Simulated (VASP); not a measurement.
# Si (R-3m) in VASP: a series of runs, part 2 of 2

VASP 6.6.1. Earlier steps stand in the parts before.

### Step 3. Dielectric tensor, r2SCAN (epitaxial 111 strain +3.0%)

Contents of INCAR:

```
ALGO = Normal ; EDIFF = 1E-8
ENCUT = 520 ; ISIF = 2
ISMEAR = 0 ; LASPH = T
LCALCEPS = T ; LCHARG = F
LMIXTAU = T ; LREAL = F
LWAVE = F ; METAGGA = R2SCAN
NELM = 100 ; PREC = Accurate
SIGMA = 0.01
```

Contents of KPOINTS:

```
k-points
0
Gamma
  6 6 6
```

Contents of POSCAR:

```
Si
1.0
   -0.0755118157      2.7282706468      2.7282706468
    2.7282706468     -0.0755118157      2.7282706468
    2.7282706468      2.7282706468     -0.0755118157
Si
2
Direct
   -0.0016041212     -0.0016041212     -0.0016041212
    0.2516041212      0.2516041212      0.2516041212
```

Potentials or basis: VASP PAW PBE potentials, release 64 (Si).

Run with:

```bash
> cat potpaw_PBE.64/Si/POTCAR > POTCAR
> mpirun -np 1 vasp_std > vasp.out
```

OUTCAR:

```text
EDIFF = 1E-8
   ENCUT = 520
   ISIF = 2
   ISMEAR = 0
   LASPH = T
   LREAL = F
   METAGGA = R2SCAN
   NELM = 100
   PREC = Accurate

 ion  position               nearest neighbor table
   1  0.998  0.998  0.998-   2 2.36   2 2.41   2 2.41   2 2.41
   2  0.252  0.252  0.252-   1 2.36   1 2.41   1 2.41   1 2.41

  LATTYP: Found a trigonal (rhomboedric) cell.
 ALAT       =     3.8590961997
 COS(alpha) =     0.4721416204

  Lattice vectors:

 A1 = (  -0.0755118157,   2.7282706468,   2.7282706468)
 A2 = (   2.7282706468,  -0.0755118157,   2.7282706468)
 A3 = (   2.7282706468,   2.7282706468,  -0.0755118157)

Analysis of symmetry for initial positions (statically):
=====================================================================
 Subroutine PRICEL returns:
 Original cell was already a primitive cell.

 Routine SETGRP: Setting up the symmetry group for a
 trigonal (rhombohedral) supercell.

 Subroutine GETGRP returns: Found 12 space group operations
 (whereof  6 operations were pure point group operations)
 out of a pool of 12 trial point group operations.

The static configuration has the point symmetry C_3v.
 The point group associated with its full space group is D_3d.

Analysis of symmetry for dynamics (positions and initial velocities):
=====================================================================
 Subroutine PRICEL returns:
 Original cell was already a primitive cell.

 Routine SETGRP: Setting up the symmetry group for a
 trigonal (rhombohedral) supercell.

 Subroutine GETGRP returns: Found 12 space group operations
 (whereof  6 operations were pure point group operations)
 out of a pool of 12 trial point group operations.

The dynamic configuration has the point symmetry C_3v.
 The point group associated with its full space group is D_3d.

 Subroutine INISYM returns: Found 12 space group operations
 (whereof  6 operations are pure point group operations),
 and found     1 'primitive' translations

----------------------------------------------------------------------------------------

                                     Primitive cell

  volume of cell :      42.3013

  direct lattice vectors                    reciprocal lattice vectors
    -0.075511816  2.728270647  2.728270647    -0.175828019  0.180833032  0.180833032
     2.728270647 -0.075511816  2.728270647     0.180833032 -0.175828019  0.180833032
     2.728270647  2.728270647 -0.075511816     0.180833032  0.180833032 -0.175828019

  length of vectors
     3.859096200  3.859096200  3.859096200     0.310349260  0.310349260  0.310349260

  position of ions in fractional coordinates (direct lattice)
     0.998395879  0.998395879  0.998395879
     0.251604121  0.251604121  0.251604121

  ion indices of the primitive-cell ions
   primitive index   ion index
                 1           1
                 2           2

----------------------------------------------------------------------------------------

 KPOINTS: k-points

Automatic generation of k-mesh.
 Grid dimensions read from file:
 generate k-points for:    6    6    6

[... 80 lines left out ...]
   IALGO  =     38    algorithm
   IMIX   =      4    mixing-type and parameters
     AMIX     =   0.40;   BMIX     =  1.00
     AMIX_MAG =   1.60;   BMIX_MAG =  1.00
  volume/ion in A,a.u.               =      21.15       142.73
  Fermi-wavevector in a.u.,A,eV,Ry     =   0.939695  1.775766 12.014303  0.883026
  Thomas-Fermi vector in A             =   2.067033
   LORBIT       =      0    0 simple, 1 ext, 2 COOP (PROOUT), +10 PAW based schemes
   METAGGA = R2SCAN    functional components
   LHFCALC =     F    Hartree Fock is set to
   AEXX    =    0.0000 exact exchange contribution
   IVDW    =     0    specifies the selected vdW correction
   LEPSILON=     F    determine dielectric tensor
   LRPA    =     F    only Hartree local field effects (RPA)
   LRPA       =     F
 non-spin polarized calculation
 Gauss-broadening in eV      SIGMA  =   0.01
  energy-cutoff  :      520.00
  volume of cell :       42.30
 maximum number of plane-waves:      1163
 NGX is ok and might be reduce to    30
   NGX = 15   NGY = 15   NGZ = 15

 Total electronic dipole moment: p[elc]=(     0.00000     0.00000     0.00000 ) |e| Angst

 number of electron       8.0000000 magnetization

 Free energy of the ion-electron system (eV)
  ---------------------------------------------------
  ext. energy  EPLUGINS =         0.00000000
  ---------------------------------------------------
  free energy    TOTEN  =       -17.47743266 eV

  energy without entropy =      -17.47743266  energy(sigma->0) =      -17.47743266

 E-fermi :   5.4805     XC(G=0):  -9.6353

 val. band max:        5.4063353652   @ k =   0.0000   0.0000   0.0000
 cond. band min:   10000.0000000000   @ k =   0.0000   0.0000   0.0000
 fundamental gap:   9994.5936646348
 Fermi energy:         5.4804913395

 k-point     1 :       0.0000    0.0000    0.0000
  band No.  band energies     occupation
      1      -6.9456      2.00000
      2       5.0992      2.00000
      3       5.0992      2.00000
      4       5.4063      2.00000
      5   10000.0000      0.00000
      6   10000.0000      0.00000
      7   10000.0000      0.00000
      8   10000.0000      0.00000
[... 243 lines left out ...]
 k-point    24 :      -0.3333    0.5000    0.1667
  band No.  band energies     occupation
      1      -2.7737      2.00000
      2      -2.5596      2.00000
      3       1.5244      2.00000
      4       1.6878      2.00000
      5   10000.0000      0.00000
      6   10000.0000      0.00000
      7   10000.0000      0.00000
      8   10000.0000      0.00000

 [... further k-points ...]

------------------------ aborting loop because EDIFF is reached ----------------------------------------

            Ionic dipole moment: p[ion]=(     5.38103     5.38103     5.38103 ) |e| Angst

 Total electronic dipole moment: p[elc]=(    -0.00050    -0.00050     0.02449 ) |e| Angst

 MACROSCOPIC STATIC DIELECTRIC TENSOR (including local field effects)
 ------------------------------------------------------
          11.474076    -0.213339    -0.213339
          -0.213339    11.474076    -0.213339
          -0.213339    -0.213339    11.474076
 ------------------------------------------------------

 PIEZOELECTRIC TENSOR (including local field effects) (e Angst)
          XX          YY          ZZ          XY          YZ          ZX
  --------------------------------------------------------------------------------
  x     0.00000     0.00000     0.00000     0.00000    -0.00000    -0.00000
  y     0.00000     0.00000     0.00000     0.00000    -0.00000     0.00000
  z     0.00000     0.00000    -0.00000     0.00000    -0.00000     0.00000

 PIEZOELECTRIC TENSOR (including local field effects) (C/m^2)
          XX          YY          ZZ          XY          YZ          ZX
  --------------------------------------------------------------------------------
  x     0.00000     0.00000     0.00000     0.00000    -0.00000    -0.00000
  y     0.00000     0.00000     0.00000     0.00000    -0.00000     0.00000
  z     0.00000     0.00000    -0.00000     0.00000    -0.00000     0.00000

 BORN EFFECTIVE CHARGES (including local field effects) (in |e|, cummulative output)
 ---------------------------------------------------------------------------------
 ion    1
    1     0.00000     0.00000     0.00000
    2     0.00000     0.00000     0.00000
    3     0.00000     0.00000    -0.00000
 ion    2
    1    -0.00000    -0.00000    -0.00000
    2    -0.00000    -0.00000    -0.00000
    3    -0.00000    -0.00000     0.00000

  FORCE on cell =-STRESS in cart. coord.  units (eV):
  Direction    XX          YY          ZZ          XY          YZ          ZX
  --------------------------------------------------------------------------------------
  -------------------------------------------------------------------------------------
  Total       -1.1359627     -1.1359627     -1.1359627      0.5523843      0.5523843      0.5523843
  in kB      -43.0249778    -43.0249778    -43.0249778     20.9217467     20.9217467     20.9217467
  external PRESSURE =     -43.0249778 kB  Pullay stress =       0.0000000 kB

 VOLUME and BASIS-vectors are now :
 -----------------------------------------------------------------------------
  energy-cutoff  :      520.00
  volume of cell :       42.30
      direct lattice vectors                 reciprocal lattice vectors
    -0.075511816  2.728270647  2.728270647    -0.175828019  0.180833032  0.180833032
     2.728270647 -0.075511816  2.728270647     0.180833032 -0.175828019  0.180833032
     2.728270647  2.728270647 -0.075511816     0.180833032  0.180833032 -0.175828019

 POSITION                                       TOTAL-FORCE (eV/Angst)
 -----------------------------------------------------------------------------------
      5.37240      5.37240      5.37240         0.004413      0.004413      0.004413
      1.35389      1.35389      1.35389        -0.004413     -0.004413     -0.004413
 -----------------------------------------------------------------------------------
    total drift:                                0.000000      0.000000     -0.000000

  FREE ENERGIE OF THE ION-ELECTRON SYSTEM (eV)
  ---------------------------------------------------
  free  energy   TOTEN  =       -17.4774326570 eV

  energy  without entropy=      -17.4774326570  energy(sigma->0) =      -17.47743266
```

OSZICAR:

```text
N       E                     dE             d eps       ncg     rms          rms(c)
DAV:   1     0.466723865834E+00    0.46672E+00   -0.33797E+03   512   0.787E+02
DAV:   2    -0.182712267938E+02   -0.18738E+02   -0.17967E+02   768   0.829E+01
[... 13 lines left out ...]
DMP:  10    -0.174774324401E+02   -0.22966E-06   -0.14403E-06   544   0.200E-06   0.309E-06
DMP:  11    -0.174774325388E+02   -0.98669E-07   -0.75818E-07   544   0.121E-06   0.131E-06
DMP:  12    -0.174774325940E+02   -0.55192E-07   -0.46395E-07   544   0.717E-07   0.852E-07
DMP:  13    -0.174774326283E+02   -0.34357E-07   -0.25960E-07   544   0.361E-07   0.554E-07
DMP:  14    -0.174774326472E+02   -0.18877E-07   -0.13485E-07   544   0.183E-07   0.297E-07
DMP:  15    -0.174774326570E+02   -0.97392E-08   -0.72675E-08   544   0.998E-08   0.158E-07
   1 F= -.17477433E+02 E0= -.17477433E+02  d E =-.342489E-28
```

Wall time 35 min (1 thread of Intel Xeon 8259CL, shared host); peak memory 0.25 GiB.

Results:

```
Band gap on the k mesh                  : 0.61 eV (least direct gap 2.37 eV)
Electronic dielectric tensor (diagonal) : 11.47
Born charges (mean of the diagonal)     : Si +0.00 e
```

Levels at points of the mesh, in eV from the valence-band top:
| k point | band 1 | band 2 | band 3 | band 4 | band 5 | band 6 | band 7 | band 8 |
| --- | --- | --- | --- | --- | --- | --- | --- | --- |
| (0.00, 0.00, 0.00) | -12.35 | -0.31 | -0.31 | 0.00 | 2.37 | 2.37 | 2.46 | 3.50 |
| (0.50, 0.00, 0.00) | -10.11 | -7.23 | -1.41 | -1.28 | 1.60 | 3.34 | 3.61 | 8.12 |
| (0.50, 0.50, 0.00) | -8.25 | -8.12 | -3.24 | -2.89 | 0.61 | 1.02 | 9.97 | 10.20 |
| (0.50, 0.50, 0.50) | -9.81 | -7.17 | -1.64 | -1.64 | 1.03 | 3.22 | 3.22 | 7.70 |

Electronic dielectric tensor:
```
11.47 -0.21 -0.21
-0.21 11.47 -0.21
-0.21 -0.21 11.47
```

Born effective charge tensors (e):
atom 1, Si
```
0.00 0.00 0.00
0.00 0.00 0.00
0.00 0.00 0.00
```
atom 2, Si
```
0.00 0.00 0.00
0.00 0.00 0.00
0.00 0.00 0.00
```

Dipole moments of the cell (e·Å, modulo the quantum; the electronic one includes what the last applied field induces): ionic 5.381, 5.381, 5.381; electronic -0.001, -0.001, 0.024

Caveat: the cell differs from its parent crystal (epitaxial 111 strain +3.0%); the gap is small at this level, so the dielectric constant is sensitive to it; the PAW data sets were made with another functional, which shifts forces and pressure a little. A k mesh can miss the band edges.

Where the log of VASP gives a gap of about 10000 eV, its empty bands hold a placeholder energy. The results here don't use that gap.

A closer look at the VASP input:

The output of one of the VASP runs behind these results (Si, r2SCAN, 6×6×6 mesh) holds a warning:

```
One or more components of EFIELD_PEAD are too large for comfort. In
all probability, you are too near to the onset of Zener tunneling.
Possible SOLUTIONS:
) Choose a smaller electric field.
) Use a less dense grid of k-points.
```

The finite field is too strong for this gap and k mesh. Near the onset of Zener tunnelling the polarised state is no longer stable, and the response needn't be linear. A weaker field also needs a tight EDIFF, as the signal shrinks with it.

The run was repeated with this line in the INCAR, all else as before:

```
EFIELD_PEAD = 0.002 0.002 0.002
```

The warning no longer appears.

|  | first run | second run |
| --- | --- | --- |
| electronic dielectric constant, mean of the diagonal | 11.47 | 11.50 |

Here the values hardly move, which could only be known by checking.

Both runs used VASP 6.6.1, the later one in a build with local bug fixes. The second took 6.6 min on one core of an Intel Xeon 6975P-C, on a shared host.
